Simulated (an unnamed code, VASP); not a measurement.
# Sr2CaZnC6N6: VASP beside the unnamed code

```xyz
16
Lattice="0.0000 5.8415 5.8415 5.8415 0.0000 5.8415 5.8415 5.8415 0.0000" Properties=species:S:1:pos:R:3 pbc="T T T"
Sr    2.9207    2.9207    2.9207
Sr    8.7622    8.7622    8.7622
Ca    0.0000    0.0000    0.0000
Zn    5.8415    5.8415    5.8415
C     2.5389    5.8415    5.8415
C     5.8415    2.5389    5.8415
C     5.8415    5.8415    2.5389
C     9.1440    5.8415    5.8415
C     5.8415    9.1440    5.8415
C     5.8415    5.8415    9.1440
N     3.7113    5.8415    5.8415
N     5.8415    3.7113    5.8415
N     5.8415    5.8415    3.7113
N     7.9716    5.8415    5.8415
N     5.8415    7.9716    5.8415
N     5.8415    5.8415    7.9716
```

Alike in both runs: functional PBE; k mesh 4 × 4 × 4; occupations gaussian, width 0.1 eV; no spin polarisation.

The unnamed code relaxed the structure, and its values are those at the end. VASP's run is a single point on that final structure, the one shown.

```csv
,VASP,unnamed code
version,VASP 6.6.1,unnamed code
potentials or method,"VASP PAW PBE potentials, release 64 (Sr_sv, Ca_sv, Zn, C_h, N_h), cutoff 1330 eV","scalar-relativistic, plane waves, PAW"
valence electrons in the cell,96,96
```

|  | VASP | unnamed code | unnamed code less VASP |
| --- | --- | --- | --- |
| gap on the k mesh at the Fermi level (eV) | none | none | - |
| pressure (GPa) | -0.3 | 0.0 | +0.31 |
| rms of the force components (eV/Å) | 0.014 | 0.007 | -0.0071 |

A gap of «none» marks a metal or a gap that the smearing closes.

Checking the settings:

There is a fault in the input of the VASP run above. LREAL = Auto evaluates the projectors on a real-space grid. That approximation is meant to save time in large cells, and LREAL = .FALSE. avoids its error.

So the calculation was run again with this line in the INCAR, all else as before:

```
LREAL = .FALSE.
```

|  | first run | second run |
| --- | --- | --- |
| energy per atom, σ → 0 (eV) | -6.7915 | -6.7889 |
| pressure (GPa) | -0.31 | 0.00 |
| largest force on an atom (eV/Å) | 0.036 | 0.026 |

With the change the pressure rises by 0.31 GPa and the energy per atom rises by 0.0026 eV. As far as this setting goes, the second run's values are the better ones. The other settings and the input cell are as before, and weren't tested.

Both runs used VASP 6.6.1, the later one in a build with local bug fixes that don't change this comparison.

Launch commands:

- VASP: `mpirun -np 1 vasp_std > vasp.out`
- unnamed code: `dft run input.yaml --threads 1 --pin off --max-ram 2560MiB --backend cpu --events-out ev --progress --plain --runs-dir out`
